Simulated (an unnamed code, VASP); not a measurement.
# One calculation of Si7P, two programs

```
CELL_PARAMETERS angstrom
5.42000 0.00000 0.00000
0.00000 5.42000 0.00000
0.00000 0.00000 5.42000
ATOMIC_POSITIONS crystal
Si 0.00000 0.50000 0.50000
Si 0.75000 0.75000 0.25000
Si 0.50000 0.00000 0.50000
Si 0.75000 0.25000 0.75000
Si 0.50000 0.50000 0.00000
Si 0.25000 0.75000 0.75000
Si 0.25000 0.25000 0.25000
P 0.00000 0.00000 0.00000
```

Change from the starting cell: built by hand: ordered substituted diamond (P-43m, No. 215).

Alike in both runs: task relaxation of cell and atoms; functional PBE; k mesh 3 × 3 × 3; occupations gaussian, width 0.2 eV; no spin polarisation.

|  | VASP | unnamed code |
| --- | --- | --- |
| version | VASP 6.6.1 | unnamed code |
| potentials or method | VASP PAW PBE potentials, release 64 (Si, P), cutoff 600 eV | scalar-relativistic, plane waves, PAW |
| valence electrons in the cell | 33 | 33 |

```csv
,VASP,unnamed code,unnamed code less VASP
"gap on the k mesh at the Fermi level, each at its own relaxed structure (eV)",none,none,-
relaxed volume (Å³/atom),19.90,19.90,0.000
relaxed length of the cell vector where the two differ most in proportion (Å),5.420,5.420,0.0000
```

A gap of «none» marks a metal or a gap that the smearing closes.

The k mesh is coarse, so the values compare programs but aren't converged. Noted on VASP's run: the relaxation stopped at its first step, so nothing moved; too few bands were computed for a metal, which may touch its energy and stress.

Cost of the runs:

- unnamed code: 3.9 s of wall time on 1 thread of an Intel Xeon Platinum 8488C (Sapphire Rapids), started by `dft run input.yaml --threads 1 --pin off --max-ram 2560MiB --backend cpu --events-out ev --progress --plain --runs-dir out`.

Each time is that of a single run on a host shared with other jobs, which can slow it. The unnamed code's time covers its whole relaxation, of 2 steps. The unnamed code was a development build. These times show the scale of the cost.

Follow-up:

The output of the VASP run above holds a warning:

```
Your highest band is occupied at some k-points! Unless you are
performing a calculation for an insulator or semiconductor, without
unoccupied bands, you have included TOO FEW BANDS!! Please increase
the parameter NBANDS in file INCAR to ensure that the highest band
is unoccupied at all k-points. It is always recommended to include
a few unoccupied bands to accelerate the convergence of
molecular-dynamics runs (even for insulators or semiconductors),
since the presence of unoccupied bands improves wavefunction
prediction and helps to suppress 'band-crossings'.
```

With 21 bands the highest one wasn't always empty. A run without an empty band can't tell whether further states should be occupied, and if they should, its results are off.

The run was repeated with this line in the INCAR, all else as before:

```
NBANDS = 30
```

The warning no longer appears.

|  | first run | second run |
| --- | --- | --- |
| relaxed volume per atom (Å³) | 19.90 | 19.90 |
| relaxed length of the first cell vector (Å) | 5.420 | 5.420 |

Neither relaxation moved away from the input cell, so their agreement says little.

Both runs used VASP 6.6.1, the later one in a build with local bug fixes.
